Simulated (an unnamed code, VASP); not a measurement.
**CsPbBr3: VASP beside the unnamed code**

Aim: how closely do two programs agree when they are given the same cell, functional and k mesh? The cell is taken from a series of runs on this material, whose earlier steps may have relaxed, scaled, displaced or heated it; both programs get it as it stands.

Method: plane waves, with VASP 6.6.1 beside it; HSE06 form with 75 % exact exchange, screening 0.2078 1/A, in the unnamed code.

## 1. The starting structure

It takes space group Pm-3m (No. 221, cubic). Conventional cell: a = 5.949 Å, b = 5.949 Å, c = 5.949 Å, α = 90.00°, β = 90.00°, γ = 90.00°. Nearest to Cs lie 12 Br at 4.21 Å. Nearest to Pb lie 6 Br at 2.97 Å. Nearest to Br lie 2 Pb at 2.97 Å and 4 Cs at 4.21 Å. Farther neighbours and most contacts between anions are not listed.

Structure file:

```xyz
5
Lattice="5.9486 0.0000 0.0000 0.0000 5.9486 0.0000 0.0000 0.0000 5.9486" Properties=species:S:1:pos:R:3 pbc="T T T"
Cs    0.0000    0.0000    0.0000
Pb    2.9743    2.9743    2.9743
Br    2.9743    2.9743    0.0000
Br    2.9743    0.0000    2.9743
Br    0.0000    2.9743    2.9743
```

## 2. VASP: G0W0 gap, HSE06 form with 75 % exact exchange, screening 0.2078 1/A

Quasiparticle shifts depend on high empty states and on the cores, so they are the hardest test of two PAW sets.

Lines of VASP's logs that name or quote its potential files are left out.

The run reads the wave functions of an earlier VASP run, which isn't shown here.

INCAR

```
SYSTEM = CsPbBr3
PREC = Accurate
ENCUT = 300
ISMEAR = 0
SIGMA = 0.01
LREAL = .FALSE.
LHFCALC = .TRUE.
AEXX = 0.25
GGA = PE
HFSCREEN = 0.2
LASPH = .TRUE.
NBANDS = 901
PRECFOCK = Fast
ALGO = EVGW0
NELMGW = 1
ENCUTGW = 150
NOMEGA = 64
NBANDSGW = 31
LWAVE = .FALSE.
LCHARG = .FALSE.
```

POSCAR

```
CsPbBr3
1.0
    5.9486308200      0.0000000000      0.0000000000
    0.0000000000      5.9486308200      0.0000000000
    0.0000000000      0.0000000000      5.9486308200
Cs Pb Br
1 1 3
Direct
    0.0000000000      0.0000000000      0.0000000000
    0.5000000000      0.5000000000      0.5000000000
    0.5000000000      0.5000000000      0.0000000000
    0.5000000000      0.0000000000      0.5000000000
    0.0000000000      0.5000000000      0.5000000000
```

KPOINTS

```
Automatic mesh
0
Gamma
2 2 2
0 0 0
```

The projector-augmented-wave data sets are Cs_sv_GW, Pb_d_GW and Br_GW (PBE family, release 64).

On the command line:

```console
export OMP_NUM_THREADS=3
mpirun -np 1 vasp_std
```

Numbers of over 12 decimals in the logs are rounded to 6 here.

The log of the run:

```text
[banner, memory and clock lines left out]
running    1 mpi-ranks, on    1 nodes
 distrk:  each k-point on    1 cores,    1 groups
 distr:  one band on    1 cores,    1 groups
 Offloading initialized ...    1 GPUs detected
 POSCAR found type information on POSCAR CsPbBr
 POSCAR found :  3 types and       5 ions
|                                                                             |
|           W    W    AA    RRRRR   N    N  II  N    N   GGGG   !!!           |
|           W    W   A  A   R    R  NN   N  II  NN   N  G    G  !!!           |
|           W    W  A    A  R    R  N N  N  II  N N  N  G       !!!           |
|           W WW W  AAAAAA  RRRRR   N  N N  II  N  N N  G  GGG   !            |
|           WW  WW  A    A  R   R   N   NN  II  N   NN  G    G                |
|           W    W  A    A  R    R  N    N  II  N    N   GGGG   !!!           |
|                                                                             |
|     The default for ENCUTGWSOFT is different in this version of VASP.       |
|     please manually set ENCUTGWSOFT =150 in the INCAR file.                 |
|                                                                             |

 LDA part: xc-table for (Slater+PW92), standard interpolation
 found WAVECAR, reading the header
 POSCAR, INCAR and KPOINTS ok, starting setup
 FFT: planning ... GRIDC
 FFT: planning ... GRID_SOFT
 FFT: planning ... GRID
 reading WAVECAR
 the WAVECAR file was read successfully
 initial charge from wavefunction

 The Fermi energy was updated, please check that it is located mid-gap
 values below the HOMO (VB) or above the LUMO (CB) will cause erroneous energies
 E-fermi :   1.3234

 calculate exact exchange contribution
 the WAVEDER file was read successfully
|                                                                             |
|           W    W    AA    RRRRR   N    N  II  N    N   GGGG   !!!           |
|           W    W   A  A   R    R  NN   N  II  NN   N  G    G  !!!           |
|           W    W  A    A  R    R  N N  N  II  N N  N  G       !!!           |
|           W WW W  AAAAAA  RRRRR   N  N N  II  N  N N  G  GGG   !            |
|           WW  WW  A    A  R   R   N   NN  II  N   NN  G    G                |
|           W    W  A    A  R    R  N    N  II  N    N   GGGG   !!!           |
|                                                                             |
|     Automatic setting of frequency mesh for GW failed. Frequency mesh       |
|     properly not suitable for determining QP energies. Consider             |
|     increasing number of kpoints.                                           |
|                                                                             |

energies w=
    0.000    0.000    1.588    0.000    3.172    0.000    4.749    0.000
    6.317    0.000    7.872    0.000    9.412    0.000   10.936    0.000
   12.441    0.000   13.927    0.000   15.394    0.000   16.840    0.000
   18.268    0.000   19.676    0.000   21.067    0.000   22.442    0.000
   23.802    0.000   25.149    0.000   26.485    0.000   27.812    0.000
   29.133    0.000   30.450    0.000   31.766    0.000   33.083    0.000
   34.405    0.000   35.734    0.000   37.074    0.000   38.428    0.000
   39.799    0.000   41.193    0.000   42.612    0.000   44.062    0.000
   45.548    0.000   47.075    0.000   48.648    0.000   50.276    0.000
   51.965    0.000   53.723    0.000   55.561    0.000   57.488    0.000
   59.516    0.000   61.661    0.000   63.937    0.000   66.364    0.000
   68.964    0.000   71.762    0.000   74.789    0.000   78.083    0.000
   81.687    0.000   85.655    0.000   90.055    0.000   94.968    0.000
  100.500    0.000  106.783    0.000  113.989    0.000  122.348    0.000
  132.164    0.000  143.862    0.000  158.041    0.000  175.582    0.000
  197.830    0.000  226.948    0.000  266.655    0.000  323.920    0.000
 responsefunction array rank=     912
 LDA part: xc-table for (Slater+PW92), standard interpolation

 allocating  64 responsefunctions rank=   912
 shmem allocating  64 responsefunctions rank=   912
 response function shared by NCSHMEM nodes    1
 Doing            64  frequencies on each core in blocks of            64
NQ=   1    0.0000    0.0000    0.0000,
|.........|.........|.........|.........|.........|.........|.........|.........
 performed        546000 updates of chi_q(r,r)
 total number of BLAS operations       3502.41 Gflops
NQ=   2    0.5000    0.0000    0.0000,
|.........|.........|.........|.........|.........|.........|.........|.........
 performed       1316000 updates of chi_q(r,r)
 total number of BLAS operations       8316.18 Gflops
NQ=   3    0.5000    0.5000    0.0000,
|.........|.........|.........|.........|.........|.........|.........|.........
 performed       2086000 updates of chi_q(r,r)
 total number of BLAS operations      13000.15 Gflops
NQ=   4    0.5000    0.5000    0.5000,
|.........|.........|.........|.........|.........|.........|.........|.........
 performed       2632000 updates of chi_q(r,r)
 total number of BLAS operations      16636.88 Gflops
 resolving degeneracies of screened two electron integrals

 calculate QP shifts <psi_nk| G(iteration)W_0 |psi_nk>: iteration 1
 entering main loop
```

From OUTCAR (step 2):

```text
ion  position               nearest neighbor table
   1  0.000  0.000  0.000-
   2  0.500  0.500  0.500-   3 2.97   4 2.97   5 2.97   3 2.97   4 2.97   5 2.97
   3  0.500  0.500  0.000-   2 2.97   2 2.97
   4  0.500  0.000  0.500-   2 2.97   2 2.97
   5  0.000  0.500  0.500-   2 2.97   2 2.97

  LATTYP: Found a simple cubic cell.
 ALAT       =     5.9486308200

 Subroutine GETGRP returns: Found 48 space group operations
 (whereof 48 operations were pure point group operations)

The static configuration has the point symmetry O_h .

 Found      4 irreducible k-points:

   k-points           NKPTS =      4   k-points in BZ     NKDIM =      8   number of bands    NBANDS=    901

   dimension x,y,z NGX =    36 NGY =   36 NGZ =   36
   dimension x,y,z NGXF=    72 NGYF=   72 NGZF=   72

   ENCUT  =  300.0 eV  22.05 Ry    4.70 a.u.   8.40  8.40  8.40*2*pi/ulx,y,z

   NELECT =      46.0000    total number of electrons

  energy-cutoff  :      300.00
  volume of cell :      210.50
      direct lattice vectors                 reciprocal lattice vectors
     5.948630820  0.000000000  0.000000000     0.168105910  0.000000000  0.000000000
     0.000000000  5.948630820  0.000000000     0.000000000  0.168105910  0.000000000
     0.000000000  0.000000000  5.948630820     0.000000000  0.000000000  0.168105910

 k-points in reciprocal lattice and weights: Automatic mesh
   0.00000000  0.00000000  0.00000000       0.125
   0.50000000  0.00000000  0.00000000       0.375
   0.50000000  0.50000000  0.00000000       0.375
   0.50000000  0.50000000  0.50000000       0.125

 E-fermi :   1.3234

 QP shifts <psi_nk| G(iteration)W_0 |psi_nk>: iteration 1
 for sc-GW calculations column KS-energies equals QP-energies in previous step
 and V_xc(KS)=  KS-energies - (<T + V_ion + V_H > + <T+V_H+V_ion>^1  + <V_x>^1)
 k-point   1 :       0.0000    0.0000    0.0000
  band No.  KS-energies  QP-energies   sigma(KS)   V_xc(KS)     V^pw_x(r,r')   Z            occupation Imag(sigma)
    ...
     20      -2.1029      -3.1665     -14.4546     -13.1465     -16.2677       0.8131       2.0000       0.5594
     21      -1.9759      -2.9903     -14.6354     -13.3885     -16.3893       0.8135       2.0000       0.5451
     22      -1.9759      -2.9903     -14.6354     -13.3885     -16.3893       0.8135       2.0000       0.5451
     23      -1.9759      -2.9903     -14.6354     -13.3885     -16.3893       0.8135       2.0000       0.5451
     24       4.1267       4.3786      -5.3272      -5.6175      -2.3666       0.8678       0.0000      -0.4315
     25       5.3089       5.6796      -5.3371      -5.7641      -2.4468       0.8681       0.0000      -0.4349
     26       5.3089       5.6796      -5.3371      -5.7641      -2.4468       0.8681       0.0000      -0.4349
     27       6.0674       6.5091      -6.1106      -6.6232      -3.0386       0.8618       0.0000      -0.4542
    ...

 k-point   2 :       0.5000    0.0000    0.0000
  band No.  KS-energies  QP-energies   sigma(KS)   V_xc(KS)     V^pw_x(r,r')   Z            occupation Imag(sigma)
    ...
     20      -2.2141      -3.2854     -14.2007     -12.8854     -15.9992       0.8145       2.0000       0.5596
     21      -2.0795      -3.1183     -14.4696     -13.1933     -16.2482       0.8139       2.0000       0.5525
     22      -2.0795      -3.1183     -14.4696     -13.1933     -16.2482       0.8139       2.0000       0.5525
     23      -1.3651      -2.4612     -15.0129     -13.6744     -16.2903       0.8188       2.0000       0.4695
     24       3.5373       3.7653      -9.3909      -9.6618      -6.1447       0.8415       0.0000      -0.4740
     25       5.5898       5.9544      -5.9526      -6.3751      -2.9324       0.8631       0.0000      -0.4534
     26       6.1596       6.4080      -5.5381      -5.8257      -2.4940       0.8636       0.0000      -0.4666
     27       6.3258       6.8120      -6.0231      -6.5862      -3.0444       0.8634       0.0000      -0.4567
    ...

 k-point   3 :       0.5000    0.5000    0.0000
  band No.  KS-energies  QP-energies   sigma(KS)   V_xc(KS)     V^pw_x(r,r')   Z            occupation Imag(sigma)
    ...
     20      -2.3198      -3.4127     -14.1718     -12.8290     -15.9946       0.8139       2.0000       0.5672
     21      -2.2503      -3.2945     -14.9682     -13.6862     -16.7091       0.8146       2.0000       0.5440
     22      -1.6190      -2.6357     -14.8257     -13.5730     -16.5573       0.8116       2.0000       0.5315
     23      -0.6026      -1.7327     -15.0593     -13.6912     -16.0215       0.8260       2.0000       0.4184
     24       3.0583       3.2779      -9.0263      -9.2865      -5.8565       0.8441       0.0000      -0.4528
     25       3.0583       3.2779      -9.0263      -9.2865      -5.8565       0.8441       0.0000      -0.4528
     26       5.9169       6.2330      -9.4909      -9.8668      -6.0824       0.8410       0.0000      -0.5484
     27       6.4024       6.9804      -6.1665      -6.8373      -3.0478       0.8617       0.0000      -0.4668
    ...

 k-point   4 :       0.5000    0.5000    0.5000
  band No.  KS-energies  QP-energies   sigma(KS)   V_xc(KS)     V^pw_x(r,r')   Z            occupation Imag(sigma)
    ...
     20      -1.6089      -2.6254     -14.8486     -13.5964     -16.5820       0.8118       2.0000       0.5316
     21      -1.6089      -2.6254     -14.8486     -13.5964     -16.5820       0.8118       2.0000       0.5316
     22      -1.6089      -2.6254     -14.8486     -13.5964     -16.5820       0.8118       2.0000       0.5316
     23       0.1199      -1.0269     -15.1682     -13.7810     -15.8797       0.8267       2.0000       0.3812
     24       2.5270       2.7375      -8.5074      -8.7557      -5.3971       0.8476       0.0000      -0.4371
     25       2.5270       2.7375      -8.5074      -8.7557      -5.3971       0.8476       0.0000      -0.4371
     26       2.5270       2.7375      -8.5074      -8.7557      -5.3971       0.8476       0.0000      -0.4371
     27       5.6608       6.0104      -5.3820      -5.7860      -2.3407       0.8652       0.0000      -0.4473
    ...
```

The k-mesh is coarse for exact exchange; levels may shift by about 0.1 eV on a finer one. The PAW data sets were made with PBE, which is usual practice but a small mismatch for other functionals.

## Correction: the share of exact exchange, and the frequency grid

The two programs did not start from the same functional. The comparison was meant to have 75 % exact exchange, as the headings say and as the unnamed code was given, but the INCAR of VASP's run of step 2 has AEXX = 0.25. That is a valid input, so VASP had no reason to object, and the first comparison says nothing about the programs. The ground state, the empty bands and the GW step all have to be run again with the right share.

The frequency grid needs mending too. The log has this warning:

```text
 -----------------------------------------------------------------------------
|                                                                             |
|           W    W    AA    RRRRR   N    N  II  N    N   GGGG   !!!           |
|           W    W   A  A   R    R  NN   N  II  NN   N  G    G  !!!           |
|           W    W  A    A  R    R  N N  N  II  N N  N  G       !!!           |
|           W WW W  AAAAAA  RRRRR   N  N N  II  N  N N  G  GGG   !            |
|           WW  WW  A    A  R   R   N   NN  II  N   NN  G    G                |
|           W    W  A    A  R    R  N    N  II  N    N   GGGG   !!!           |
|                                                                             |
|     Automatic setting of frequency mesh for GW failed. Frequency mesh       |
|     properly not suitable for determining QP energies. Consider             |
|     increasing number of kpoints.                                           |
|                                                                             |
 -----------------------------------------------------------------------------
```

With NOMEGA = 64 and the range left to VASP, the grid reaches 324 eV, and near 10 eV its points lie 1.52 eV apart. Its first step, 1.59 eV, is too large beside a starting gap of 2.41 eV. The warning suggests more k points, but the grid itself can be refined on the same mesh. A coarse grid also brings a wide broadening, because the default CSHIFT goes as OMEGAMAX/NOMEGA, and that shifts the quasiparticle levels.

The rerun takes more frequencies, sets the end of the grid's dense part (OMEGAMAX), and fixes CSHIFT so that grid and broadening can be tested one at a time. After a fresh ground state and empty bands, the GW step runs with these changes:

```diff
-AEXX = 0.25
+AEXX = 0.75
-HFSCREEN = 0.2
+HFSCREEN = 0.2078
-NOMEGA = 64
+NOMEGA = 384
+MAXMEM = 1400
+OMEGAMAX = 30
+CSHIFT = 0.2
```

MAXMEM only caps each rank's memory. Started by `mpirun -np 17 vasp_std`, it gives these band edges in OUTCAR:

```text
 k-point   4 :       0.5000    0.5000    0.5000
  band No.  KS-energies  QP-energies   sigma(KS)   V_xc(KS)     V^pw_x(r,r')   Z            occupation Imag(sigma)
    ...
     23      -0.9512      -1.0605     -15.1761     -15.0455     -15.8667       0.8369       2.0000       0.0149
     24       3.1073       3.0524      -8.1541      -8.0892      -5.0242       0.8447       0.0000      -0.0298
```

The series that tests it:

| run | NOMEGA | OMEGAMAX (eV) | CSHIFT (eV) | spacing near 10 eV (eV) | grid warning | gap (eV) |
| --- | --- | --- | --- | --- | --- | --- |
| first run | 64 | default | default | 1.52 | yes | 3.764 |
| with AEXX mended | 64 | default | default | 1.72 | no | 4.488 |
| test | 192 | 30 | 0.4 | 0.31 | no | 4.121 |
| test | 192 | 30 | 0.2 | 0.31 | no | 4.116 |
| rerun | 384 | 30 | 0.2 | 0.15 | no | 4.113 |

Doubling the grid from 192 to 384 points moves the gap by 3 meV, and the warning is gone. Halving the broadening from 0.4 to 0.2 eV moves it by 5 meV. That leaves about 0.02 eV of doubt from the frequency integration. The first run was on 1 × NVIDIA H100 80GB HBM3 (shared with other runs) with 1 MPI rank × 3 threads of AMD EPYC 7R13 (Zen 3), shared host. The new runs used another build of VASP 6.6.1, on 17 MPI ranks of AMD EPYC (Zen 5) in a virtual machine, shared host.

The quasiparticle gap on this mesh is 4.11 eV, not 3.76 eV: the first set-up put it 0.35 eV (8 %) too low. The reruns keep the bands, response cutoff and k mesh of the first, so they say nothing about convergence in those.

(Continued in part 2 of 2.)

[Lines on the potential files, build, host, timing and source positions are cut from VASP's logs without a mark.]

[Logs are printed without paths, hosts, clocks, repeated set-up lines and the standing remarks that a program may print on its own settings, such as how far it seeks lower states.]

[Hosts, paths, dates, database ids (printed as entryN), source tags and the programs' standing remarks are cut or masked in the printed files.]

[VASP runs that did not converge can be left out without a line of their own.]
